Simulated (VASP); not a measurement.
Runs of VASP 6.6.1 on Si3Ge. It takes space group P6/mmm (No. 191, hexagonal). The conventional cell has a = 2.715 Å, b = 2.715 Å, c = 10.111 Å, α = 90.00°, β = 90.00°, γ = 120.00°. Around Si (site symmetry 6/mmm) lie 8 Si at 2.46 to 2.72 Å. Around Si (site symmetry 6mm) lie 7 Si at 2.46 to 2.72 Å and 1 Ge at 2.59 Å. Around Ge (site symmetry 6/mmm) lie 2 Si at 2.59 Å and 6 Ge at 2.71 to 2.72 Å. The cell comes from a database or a generator and needn't be the stable form of this composition.

```csv
share of exact exchange,pressure (GPa),largest force (eV/Å)
0.3,-5.2,0.39
0.15,-2.7,0.31
0.25,-4.5,0.38
0.05,(a),(c)
0.1,(b),0.23
```

Alike in all rows: task single point; level PBE0(alpha); potentials or basis VASP PAW PBE potentials, release 64 (Si, Ge_d); no spin polarisation; cell as given; k mesh 6 × 6 × 2; cutoff (eV) 520; smearing fermi-dirac 0.05 eV; the mesh is coarse, so values aren't converged.

**Question.** Fill in the values left out.

**Answer.** (a) -0.9; (b) -1.6; (c) 0.22.

Caveats: all runs use coarse meshes; the PAW data sets were made with another functional, which shifts forces and pressure a little.

Timing: 5 timed runs behind this (PBE0(alpha) single point; inputs of 4 atoms) took 14 to 30 min of wall time each (median 18 min), on one MPI rank of Intel Xeon Platinum 8259CL (Skylake/Cascade Lake). Launch command: `mpirun -np 1 vasp_std > vasp.out`. The hosts were shared with other jobs.

A second look at the settings:

The output of the VASP runs behind these results holds a warning:

```
Your highest band is occupied at some k-points! Unless you are
performing a calculation for an insulator or semiconductor, without
unoccupied bands, you have included TOO FEW BANDS!! Please increase
the parameter NBANDS in file INCAR to ensure that the highest band
is unoccupied at all k-points. It is always recommended to include
a few unoccupied bands to accelerate the convergence of
molecular-dynamics runs (even for insulators or semiconductors),
since the presence of unoccupied bands improves wavefunction
prediction and helps to suppress 'band-crossings'.
```

With so few bands the highest one wasn't always empty. A run without an empty band can't tell whether further states should be occupied, and if they should, its results are off.

The runs in the next table were repeated with the change shown and all else as before. The warning no longer appears.

| run | change | quantity | first run | second run |
| --- | --- | --- | --- | --- |
| Si3Ge, PBE0(alpha), 6×6×2 mesh, AEXX 0.3 | NBANDS default → 24 | pressure (GPa) | -5.22 | -2.65 |
| Si3Ge, PBE0(alpha), 6×6×2 mesh, AEXX 0.25 | NBANDS default → 24 | largest force on an atom (eV/Å) | 0.385 | 0.004 |
| Si3Ge, PBE0(alpha), 6×6×2 mesh, AEXX 0.15 | NBANDS default → 24 | pressure (GPa) | -2.71 | -1.11 |
| Si3Ge, PBE0(alpha), 6×6×2 mesh, AEXX 0.1 | NBANDS default → 24 | pressure (GPa) | -1.61 | -0.42 |
| Si3Ge, PBE0(alpha), 6×6×2 mesh, AEXX 0.05 | NBANDS default → 24 | largest force on an atom (eV/Å) | 0.221 | 0.191 |

As far as this setting goes, the second runs' values are the better ones. The other settings and the input cells are as before, and weren't tested. What the text above works out from the first values needs another look.

All runs used VASP 6.6.1, the later ones in a build with local bug fixes that don't change this comparison. The second runs took 14 min to 23 min each on one core of an Intel Xeon, on a shared host.
